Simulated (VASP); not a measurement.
# CdSe: G0W0 on LDA, bands on a path

CdSe, F-43m (no. 216), 2 atoms in the cell. LDA, GW bands on a path; PAW potentials Cd_GW, Se_GW (LDA set).

GW scheme: G0W0; Iterations: 1; Orbital cutoff (eV): 300; Response cutoff (eV): 130; Empty bands, in units of the plane waves under the response cutoff: 1; Frequency points: 96.

## Input

INCAR.step1:
```
  PREC = Accurate
  ENCUT = 300
  ISMEAR = 0
  SIGMA = 0.05
  LASPH = True
  LREAL = False
  GGA = CA
  ALGO = Normal
  EDIFF = 1E-8
  NELM = 150
  LWAVE = True
  LCHARG = False
  KPAR = 4
```

INCAR.step2, as INCAR.step1 but for:
```
- ALGO = Normal
- NELM = 150
+ ALGO = Exact
+ NELM = 1
+ ISTART = 1
+ NBANDS = 204
+ LOPTICS = True
```

INCAR.step3:
```
  PREC = Accurate
  ENCUT = 300
  ISMEAR = 0
  SIGMA = 0.05
  LASPH = True
  LREAL = False
  GGA = CA
  ALGO = EVGW0
  NBANDS = 204
  NBANDSGW = 17
  ENCUTGW = 130
  NOMEGA = 96
  PRECFOCK = Fast
  ISTART = 1
  LWAVE = False
  LCHARG = False
  NELMGW = 1
  OMEGAMAX = 20
  KPAR = 4
```

KPOINTS:
```
k-points
0
Gamma
  4 4 4
```

KPOINTS_OPT:
```
path GXWKGLUWLK,UX
12
line-mode
reciprocal
 0.0000000000  0.0000000000  0.0000000000  G
 0.5000000000  0.0000000000  0.5000000000  X

 0.5000000000  0.0000000000  0.5000000000  X
 0.5000000000  0.2500000000  0.7500000000  W

 0.5000000000  0.2500000000  0.7500000000  W
 0.3750000000  0.3750000000  0.7500000000  K

 0.3750000000  0.3750000000  0.7500000000  K
 0.0000000000  0.0000000000  0.0000000000  G

 0.0000000000  0.0000000000  0.0000000000  G
 0.5000000000  0.5000000000  0.5000000000  L

 0.5000000000  0.5000000000  0.5000000000  L
 0.6250000000  0.2500000000  0.6250000000  U

 0.6250000000  0.2500000000  0.6250000000  U
 0.5000000000  0.2500000000  0.7500000000  W

 0.5000000000  0.2500000000  0.7500000000  W
 0.5000000000  0.5000000000  0.5000000000  L

 0.5000000000  0.5000000000  0.5000000000  L
 0.3750000000  0.3750000000  0.7500000000  K

 0.6250000000  0.2500000000  0.6250000000  U
 0.5000000000  0.0000000000  0.5000000000  X
```

POSCAR:
```
CdSe
1.0
    0.0000000000      3.0702711986      3.0702711986
    3.0702711986      0.0000000000      3.0702711986
    3.0702711986      3.0702711986      0.0000000000
Cd Se
1 1
Direct
    0.0000000000      0.0000000000      0.0000000000
    0.2500000000      0.2500000000      0.2500000000
```

Commands (each step's output is kept before the next begins):
```
cat potpaw_LDA.64/Cd_GW/POTCAR potpaw_LDA.64/Se_GW/POTCAR > POTCAR
cp INCAR.step1 INCAR
mpirun -np 4 vasp_std > vasp.out
rm KPOINTS_OPT
cp INCAR.step2 INCAR
mpirun -np 4 vasp_std > vasp.out
cp INCAR.step3 INCAR
mpirun -np 4 vasp_std > vasp.out
```

## Result

- Quasiparticle gap on the path (eV): 1.04
- Starting gap on the path (eV): 0.27
- Direct quasiparticle gap on the path (eV): 1.04
- Direct starting gap on the path (eV): 0.27
- Correction of the gap between the band edges on the mesh (eV): 0.77
- Shift of the valence top (eV): -0.42
- Shift of the conduction bottom (eV): 0.35

Band edges at the points of the path that lie on the mesh, from the valence top (eV):

| point | highest filled, start | highest filled, quasiparticle | lowest empty, start | lowest empty, quasiparticle |
|---|---|---|---|---|
| G | 0.00 | 0.00 | 0.27 | 1.04 |
| X | -1.80 | -1.84 | 2.96 | 3.58 |
| W | -2.15 | -2.17 | 4.77 | 5.66 |
| L | -0.73 | -0.75 | 2.13 | 2.91 |

The bands on the path are those of LDA moved by quasiparticle shifts. At path points that lie on the mesh the shifts are the computed ones, and between them they are interpolated.

VASP 6.6.1 took 73 s on 4 cores (Intel Xeon Platinum 8375C @ 2.90GHz (Ice Lake)), a shared host.

Checking the settings:

The output of the VASP run above holds a warning:

```
Automatic setting of frequency mesh for GW failed. Frequency mesh
properly not suitable for determining QP energies. Consider
increasing number of kpoints.
```

The frequency grid, with NOMEGA = 96 and OMEGAMAX = 20, is too coarse for a Kohn–Sham gap of 0.27 eV. The warning speaks of k-points, but it appears when OMEGAMAX/NOMEGA is more than about half the Kohn–Sham gap, and a denser frequency grid ends it on the same k mesh.

The run was repeated with this line in the INCAR, all else as before:

```
NOMEGA = 192
```

The warning no longer appears. A third run, with NOMEGA = 288, tests whether that is enough.

|  | first run | second run | third run |
| --- | --- | --- | --- |
| quasiparticle gap (eV) | 1.04 | 1.01 | 1.02 |

Here the coarse grid did little harm: the three gaps lie within 0.03 eV. That could only be known by checking. The k mesh, the bands and the response cutoff are unchanged, so this says nothing about their convergence.

All runs used VASP 6.6.1, the later ones in a build with local bug fixes that don't change this comparison. The second took 291 s on one core of an Intel Xeon Platinum 8375C, on a shared host.
